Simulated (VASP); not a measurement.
Write the native input for VASP 6.6.1 that does the following.

```yaml
Task: single point
Functional: PBE
Potentials_or_basis: VASP PAW PBE potentials, release 64 (Ti_sv, Si)
Cutoff: 520 eV
k_mesh: 4 × 6 × 5
Occupations: gaussian, width 0.15 eV
Spin: no spin polarisation
Further_INCAR_settings: PREC = Normal; LREAL = Auto; ALGO = Fast; EDIFF = 1e-05; NBANDS = 42
```

The structure of TiSi lies in POSCAR:

```
TiSi
1.0
    6.5348700000      0.0000000000      0.0000000000
    0.0000000000      3.6468900000      0.0000000000
    0.0000000000      0.0000000000      5.0082300000
Ti Si
4 4
Direct
    0.3239790000      0.7500000000      0.3712860000
    0.6760210000      0.2500000000      0.6287140000
    0.1760210000      0.2500000000      0.8712860000
    0.8239790000      0.7500000000      0.1287140000
    0.4558990000      0.7500000000      0.8542210000
    0.5441010000      0.2500000000      0.1457790000
    0.9558990000      0.7500000000      0.6457790000
    0.0441010000      0.2500000000      0.3542210000
```

The cell was built by a generator and needn't be a form met in nature.

One way to write it, as run:

INCAR

```
SYSTEM = TiSi
PREC = Normal ; ENCUT = 520
EDIFF = 1E-5 ; ISMEAR = 0
SIGMA = 0.15 ; LREAL = Auto
LASPH = .True. ; NELM = 80
ALGO = Fast ; ISIF = 2
LWAVE = .False. ; LCHARG = .False.
GGA = PE ; NBANDS = 42
```

KPOINTS

```
Automatic mesh
0
Gamma
  4 6 5
  0 0 0
```

Potentials or basis: VASP PAW PBE potentials, release 64 (Ti_sv, Si).

Command:

```sh
$ cat potpaw_PBE.64/Ti_sv/POTCAR potpaw_PBE.64/Si/POTCAR > POTCAR
$ mpirun -np 1 vasp_std > vasp.out
```

Results of the run:

```json
{
  "Pressure": "0.1 GPa",
  "Largest force": "0.037 eV/Å",
  "Band gap on the k mesh": "none (metal or under the smearing width)"
}
```

It took 2.1 min on 1 thread of Intel(R) Xeon(R) Platinum 8488C (Sapphire Rapids), with other jobs on the host, peak memory 0.22 GiB.

Follow-up:

The output of the VASP run above holds a warning:

```
You have a (more or less) 'small supercell' and for smaller cells
it is recommended to use the reciprocal-space projection scheme!
The real-space optimization is not efficient for small cells and it
is also less accurate ...
Therefore, set LREAL=.FALSE. in the INCAR file.
```

LREAL = Auto evaluates the projectors on a real-space grid. That approximation is meant to save time in large cells, and LREAL = .FALSE. avoids its error.

So the calculation was run again with this line in the INCAR, and nothing else changed:

```
LREAL = .FALSE.
```

The warning no longer appears.

|  | first run | second run |
| --- | --- | --- |
| largest force on an atom (eV/Å) | 0.037 | 0.026 |

Here the changes are small in absolute terms, which could only be known by checking.

Both runs used VASP 6.6.1, the later one in a build with local bug fixes. The second took 228 s on one core of an Intel Xeon Platinum 8375C, on a shared host.
